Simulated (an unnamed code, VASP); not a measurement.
# Cross-check of Mo2C between VASP and the unnamed code, part 2 of 2

One calculation is typed for both programs; each brings its own data sets. How far apart do they land? The cell is taken from a series of runs on this material, whose earlier steps may have relaxed, scaled, displaced or heated it; both programs get it as it stands.

VASP 6.6.1 and the unnamed code.

So far: Starting point; VASP: zone-centre phonons, PBEsol.

### Step 3. The unnamed code: zone-centre phonons, PBEsol

Level of this step: the unnamed code beside VASP: Kohn-Sham DFT, plane waves, PBEsol (unnamed code).

The unnamed code runs on its PAW soft_1 files.

The same cell, functional, mesh and smearing now go to the unnamed code, which takes its cutoff from its data sets.

input.yaml

```yaml
crystal:
  lattice:
    - [3.0486958949, 0.0, 0.0]
    - [-1.5243479474, 2.5633476634, 0.0]
    - [0.0, 0.0, 28.6]
  atoms:
    - { symbol: C, position: [0.0, 0.0, 0.3496503497] }
    - { symbol: Mo, position: [0.3330056021, 0.6660112042, 0.3892134346] }
    - { symbol: Mo, position: [0.6669943979, 0.3339887958, 0.3100872648] }
  periodic: [true, true, false]
kpoints:
  mp_grid: { grid: [18, 18, 1] }
hamiltonian:
  xc: pbesol
  pseudopotentials: { kind: paw, paw: { folder: soft_1 }, xc_functional: pbe }
scf:
  occupations: { method: methfessel_paxton, width: 0.2 }
output:
  eigenvalues: true
phonons:
  method: dfpt
```

Command:

```sh
$ dft run input.yaml --threads 4 --pin off --max-ram 16384MiB --backend cpu --events-out ev --progress --plain --runs-dir out
```

Numbers of over 12 decimals in the logs are rounded to 6 here.

The program printed:

```text
Warning: crystal.symmetry: narrowed to the stabiliser of the run's FFT grids — unitary ops 4 → 2. A phonons.method: dfpt run fills in the rows of the dynamical matrix that it does not solve by its symmetry operations, which is exact only for operations that map its FFT grids onto themselves: filled in by any other, the frequencies could depend on the order in which like atoms are typed, or, by more than the grids' own error, on where the crystal sits among the grids' points. Excluded: 2 operations. The run can therefore solve more perturbations, solve them on more k-points, or both, and cost more. [rest of the remark cut]
Engine: dft, aarch64-unknown-linux-gnu
Pseudopotentials: kind: paw
Pseudopotential: C, paw, valence charge 4, recommended cutoff 420 eV (normal), soft_1/C.paw
Pseudopotential: Mo, paw, valence charge 14, recommended cutoff 420 eV (normal), soft_1/Mo.paw
Functional definition: PBEsol
  exchange = pbesol_x
  correlation = pbesol_c
Crystal: 3 atoms, lattice volume = 223.505 Å³
Basis set: ecut = 420 eV, 4275 PW (Γ), exchange–correlation on 48×48×384 points (8 copies of the dense FFT grid, shifted against one another)
Bands: 20, of which v1, the nominal top of the filled ones, is band 16 counted from 1 (15 counted from 0)
Symmetry: 4 space group operations
k-points: 91 of 324 (irreducible under 2 space group operations, time reversal used)
Non-local potential: C, projectors of the file, l = 0: 2, l = 1: 2, l = 2: 1
Non-local potential: Mo, projectors of the file, l = 0: 3, l = 1: 2, l = 2: 2, l = 3: 1
PAW form: soft (Blöchl's): semilocal exchange-correlation on the pseudo side does not see the compensation charge
PAW frozen core: C, regenerated for the run's functional, and the local potential with it (the file was generated under x = pbe(κ = 0.804, μ = 0.219515), c = pbe(β = 0.066725))
PAW frozen core: Mo, regenerated for the run's functional, and the local potential with it (the file was generated under x = pbe(κ = 0.804, μ = 0.219515), c = pbe(β = 0.066725))
PAW one-centre angular grid: C, 110 points (default); XC on 64 Gauss nodes
PAW one-centre angular grid: Mo, 590 points (default); XC on 64 Gauss nodes
Initial density: superposition of atomic densities (neutral atoms: chi_scale 0, normalization atom)
Initial wavefunctions: pseudopotential atomic-orbital guess
Functional: x = pbesol(κ = 0.804, μ = 0.123457), c = pbesol(β = 0.046)
SCF iter   1: F=—  HF=-10044.291164 eV  |F-HF|=—  |Δ(HF+E_count)|=         —  Δρ=7.08e-2  dr2=2.23e1  ethr=3.10e-3  ⟨swp⟩=11.9  Hψ=33235  notcnv=0
automatic band count: the SCF goes on with 24 bands, as 20 were too few: they end inside the smearing window of the response
preconditioner: auto → LDOS  [metal: Δε(μ)=0.005 eV  Ē_g=9.200 eV  σ=0.200 eV  W_gap=0.02  n_scr=16 (ndim 8)  ℏωp=9.9 eV  f_vac=0.750  D(μ)=3.66/eV (n_scr^D=14)  β→1.0]
SCF iter   2: F=—  HF=-10039.564982 eV  |F-HF|=—  |Δ(HF+E_count)|=    4.73e0  S|Δr|=    0.00e0  Δρ=2.95e-2  dr2=2.06e0  ethr=3.10e-3  ⟨swp⟩=5.2  Hψ=7520  notcnv=0  defer=205
SCF iter   3: F=—  HF=-10039.177372 eV  |F-HF|=—  |Δ(HF+E_count)|=   3.88e-1  S|Δr|=    0.00e0  Δρ=8.45e-3  dr2=2.81e-1  ethr=3.10e-3  ⟨swp⟩=4.2  Hψ=6490  notcnv=0  defer=190
SCF iter   4: F=—  HF=-10039.100678 eV  |F-HF|=—  |Δ(HF+E_count)|=   7.67e-2  S|Δr|=    0.00e0  Δρ=2.01e-3  dr2=1.01e-2  ethr=8.78e-4  ⟨swp⟩=3.7  Hψ=5467  notcnv=0  defer=189
SCF iter   5: F=—  HF=-10039.100127 eV  |F-HF|=—  |Δ(HF+E_count)|=   5.52e-4  S|Δr|=    0.00e0  Δρ=4.26e-4  dr2=6.30e-4  ethr=3.17e-5  ⟨swp⟩=3.8  Hψ=4679  notcnv=0  defer=189
SCF iter   6: F=—  HF=-10039.100298 eV  |F-HF|=—  |Δ(HF+E_count)|=   1.71e-4  S|Δr|=    0.00e0  Δρ=1.09e-4  dr2=5.82e-5  ethr=1.97e-6  ⟨swp⟩=3.2  Hψ=3715  notcnv=0  defer=189
SCF iter   7: F=—  HF=-10039.100315 eV  |F-HF|=—  |Δ(HF+E_count)|=   1.73e-5  S|Δr|=    0.00e0  Δρ=2.87e-5  dr2=6.44e-6  ethr=1.82e-7  ⟨swp⟩=3.3  Hψ=3732  notcnv=0  defer=189
SCF iter   8: F=—  HF=-10039.100318 eV  |F-HF|=—  |Δ(HF+E_count)|=   3.13e-6  S|Δr|=    0.00e0  Δρ=1.35e-5  dr2=6.46e-7  ethr=2.01e-8  ⟨swp⟩=3.8  Hψ=4212  notcnv=0  defer=189
SCF iter   9: F=—  HF=-10039.100455 eV  |F-HF|=—  |Δ(HF+E_count)|=   1.37e-4  S|Δr|=    0.00e0  Δρ=3.78e-6  dr2=4.07e-8  ethr=2.02e-9  ⟨swp⟩=4.0  Hψ=4855  notcnv=0  defer=189
SCF iter  10: F=—  HF=-10039.100455 eV  |F-HF|=—  |Δ(HF+E_count)|=   4.26e-8  S|Δr|=    0.00e0  Δρ=8.24e-7  dr2=1.34e-9  ethr=1.27e-10  ⟨swp⟩=3.9  Hψ=4854  notcnv=0  defer=189
SCF iter  11: F=—  HF=-10039.100455 eV  |F-HF|=—  |Δ(HF+E_count)|=   7.29e-9  S|Δr|=    0.00e0  Δρ=2.85e-7  dr2=1.58e-10  ethr=4.19e-12  ⟨swp⟩=3.7  Hψ=4898  notcnv=0  defer=189
SCF iter  12: F=—  HF=-10039.100455 eV  |F-HF|=—  |Δ(HF+E_count)|=   1.14e-9  S|Δr|=    0.00e0  Δρ=4.83e-8  dr2=1.25e-11  ethr=1.00e-12  ⟨swp⟩=3.6  Hψ=4074  notcnv=0  defer=189
SCF iter  13: F=-10039.100455 eV  HF=-10039.100455 eV  |F-HF|=3.46e-11  |Δ(HF+E_count)|=  2.18e-10  S|Δr|=    0.00e0  Δρ=1.50e-8  dr2=5.79e-13  ethr=1.00e-12  ⟨swp⟩=24.9  Hψ=20681  notcnv=0
SCF 1 converged in 13 iterations: F = -10039.100455 eV  dr2 = 5.79e-13
  greatest PAW one-centre occupation: 0.999 electrons in one spin orbital (limit 2), on the Mo atom at site 2 (counted from 0), in its partial waves of l = 0
DFPT response loops at Γ: preconditioner auto → none (partly filled bands, converged f_vac=0.755); β = 0.50; Broyden in place of MSR1
SCF converged after 13 iterations
Stability not checked: this state was not tested for a lower state beside it, because cold or Methfessel-Paxton smearing, or corrected tetrahedra, fill the levels in a way that the test cannot read (fill_not_monotonic; see scf.lower_state_search)
Free energy (F): -10039.100455 eV
Harris-Foulkes:  -10039.100455 eV  (|F-HF|=3.46e-11)
Internal energy: -10039.098461 eV  (E = F + TS)
E sigma→0 (E₀):  -10039.099957 eV
Entropy (-TS):   -0.001994 eV (-0.665 meV/atom)
Fermi energy:    -4.880988 eV
Step filling:    the computed levels leave a gap of 0.0011 eV = 0.0 smearing widths at the electron count; against every level under it full and every level over it empty, smearing changes F+E_penalty+E_count by +1.115 meV and its σ→0 estimate by +1.614 meV
--- Per-component energies (eV) ---
  E_band       = -898.004677
  E_kinetic    = 930.216096
  E_local      = -70771.779349  (includes V_loc(G=0)·N_el)
  E_nonlocal   = 325.324013
  E_hartree    = 34720.706148
  E_xc         = -395.330748
  E_vxc        = -493.826591  (∫ρ·V_xc dr)
  E_paw        = -6404.714017  (= ΣΔE_a)
  E_vpaw       = -329.351335  (= ΣTr[D̂ρ^β])
  E_aug_tail   = 0.000121  (compensation charges beyond the density's cutoff)
  E_ewald      = 31556.039574
  E_core_change = 0.439700  (= ΣΔE_core)
  E_smearing   = -0.001994  (= −TS)
  E_closure    = 0.000000  (closes the sum)
  Σ components = -10039.100455   (vs F -10039.100455, Δ=0.00e0)
--- Band table (eV; the first three rows and the last of 91) ---
  k-point 0: bands = [... 12 lower, -6.7039, -6.6435, -6.2365, -5.6539, -5.6081, -4.8552, -4.7112, -3.6298, ... 4 higher]
  k-point 1: bands = [... 12 lower, -6.6938, -6.5756, -6.4431, -5.6470, -5.5396, -4.8939, -4.7722, -3.5606, ... 4 higher]
  k-point 2: bands = [... 12 lower, -6.8625, -6.6448, -6.3803, -5.8976, -5.3839, -4.9390, -4.7034, -3.4105, ... 4 higher]
  k-point 90: bands = [... 12 lower, -7.6799, -6.9169, -6.2334, -5.0956, -4.1579, -3.2733, -2.7044, -2.4763, ... 4 higher]
  ° read free of the cell's end (the report's vacuum.weakly_bound_levels)
--- Phonons (Γ-DFPT): 9 representative perturbations + reference, on 91 of 324 k-points (Σ response iterations 46) ---
  ASR residual: 4.353e-5 → 0.000e0 eV/Å²; symmetrization residual: 1.024e-5 eV/Å²
  The last average, over the group as it would stand without the narrowing to the FFT grids, took up to 3.594e-6 eV/Å² of the zone centre's force constants
  ASR residual per site (eV/Å²): 3.46e-5 4.35e-5 4.15e-5
  Γ frequencies (cm⁻¹): 0.00 0.00 0.00 153.91 177.65 246.31 616.87 632.09 685.68
  non-analytic LO–TO correction: not included (Born effective charges unavailable; polar crystals: no LO–TO splitting at Γ)
```

Wall time 1.9 min (4 threads of Arm Neoverse V2, shared host); peak memory 1.6 GiB.

### Step 4. Side by side

Known differences besides the potentials themselves: the unnamed code cuts the interaction across the vacuum, VASP repeats the sheet with a dipole correction (LDIPOL); the cutoff is 420 eV in the unnamed code and 600 eV in VASP; the unnamed code makes its cores anew for this functional, VASP keeps those of its PBE data sets. Total energies have different zeros and are not compared.

Both answers:

| quantity | unnamed code | VASP | difference |
| --- | --- | --- | --- |
| frequency 1 of the sorted lists (cm⁻¹) | 0.0 | -567.4 | +567.4 |

That frequency is where the two lists differ most. Here are all the zone-centre modes by rising frequency (cm⁻¹; imaginary ones negative). Three are rigid translations and should lie at zero:

| program | modes |
| --- | --- |
| unnamed code | 0.0, 0.0, 0.0, 153.9, 177.7, 246.3, 616.9, 632.1, 685.7 |
| VASP | -567.4, -0.1, 0.0, 154.2, 178.0, 247.2, 617.3, 664.9, 723.3 |

Not compared: the zone-centre modes one by one (VASP has an acoustic mode far from zero). Where the cell holds vacuum, a pressure given here is an average over it and none of the material.

### Step 5. What came out

| Quantity | Value |
| --- | --- |
| difference in frequency 1 of the sorted lists (zone-centre phonons, PBEsol) | 567 cm⁻¹ |

**Reading.** The difference in frequency 1 of the sorted lists is 567 cm⁻¹ (zone-centre phonons, PBEsol). What causes the difference of the zone-centre phonons, PBEsol pair stays open here. Such differences can come from data sets, numerical settings and the points named under the comparisons, not from the functional's error against experiment.

### Rerun: the dipole correction in a response run

The run discussed here is shown in an earlier part, not in this one.

The input of VASP's phonon run of Mo2C at PBEsol combines linear response (IBRION = 8) with the dipole correction (LDIPOL). VASP doesn't warn of that, but in this version the combination can spoil the modes that move atoms along the normal. The modes show it: a free slab can be moved in any direction at no cost, so three of them must be zero, yet only two lie within 10 cm⁻¹ of zero.

The rerun leaves the dipole correction out. Changes to INCAR:

```diff
-LDIPOL = .TRUE.
-IDIPOL = 3
-DIPOL = 0.5 0.5 0.35
-LVHAR = .TRUE.
-KPAR = 2
+KPAR = 16
```

KPAR shares the k points among the ranks. Before and after:

| run | LDIPOL |
| --- | --- |
| first run | on |
| rerun | off |
| finite displacements | on |

The modes in cm⁻¹, with imaginary ones negative and each column sorted, so that a row need not be the same vibration throughout:

| no. | first run | rerun | finite displacements | unnamed code, unchanged |
| --- | --- | --- | --- | --- |
| 1 | -567.4 | -0.2 | 0.0 | 0.0 |
| 2 | -0.1 | 0.0 | 0.0 | 0.0 |
| 3 | 0.0 | 0.0 | 0.0 | 0.0 |
| 4 | 154.2 | 153.9 | 154.0 | 153.9 |
| 5 | 178.0 | 178.0 | 177.8 | 177.7 |
| 6 | 247.2 | 247.4 | 247.3 | 246.3 |
| 7 | 617.3 | 617.2 | 617.2 | 616.9 |
| 8 | 664.9 | 632.6 | 632.5 | 632.1 |
| 9 | 723.3 | 686.5 | 686.4 | 685.7 |

Finite displacements (IBRION = 6) are an independent check, and do work with the dipole correction. Row by row, the rerun and that check differ by at most 0.3 cm⁻¹. The first run was on 2 MPI ranks of Intel Xeon 6975P-C (Granite Rapids), shared host. The new runs used another build of VASP 6.6.1, on 16 MPI ranks of AMD EPYC (Zen 3) in a virtual machine, shared host.

Row by row, the first run and the rerun differ most at no. 1 (-567.4 against -0.2 cm⁻¹), no. 8 (664.9 against 632.6 cm⁻¹) and no. 9 (723.3 against 686.5 cm⁻¹). Row by row, the rerun and the unnamed code differ by at most 1.2 cm⁻¹. These values supersede the first ones. Other numbers and conclusions above still rest on the first settings, and may be off too.

[Lines on the potential files, build, host, timing and source positions are cut from VASP's logs without a mark.]

[Logs are printed without paths, hosts, clocks, repeated set-up lines and the standing remarks that a program may print on its own settings, such as how far it seeks lower states.]

[Hosts, paths, dates, database ids (printed as entryN), source tags and the programs' standing remarks are cut or masked in the printed files.]

[VASP runs that did not converge can be left out without a line of their own.]
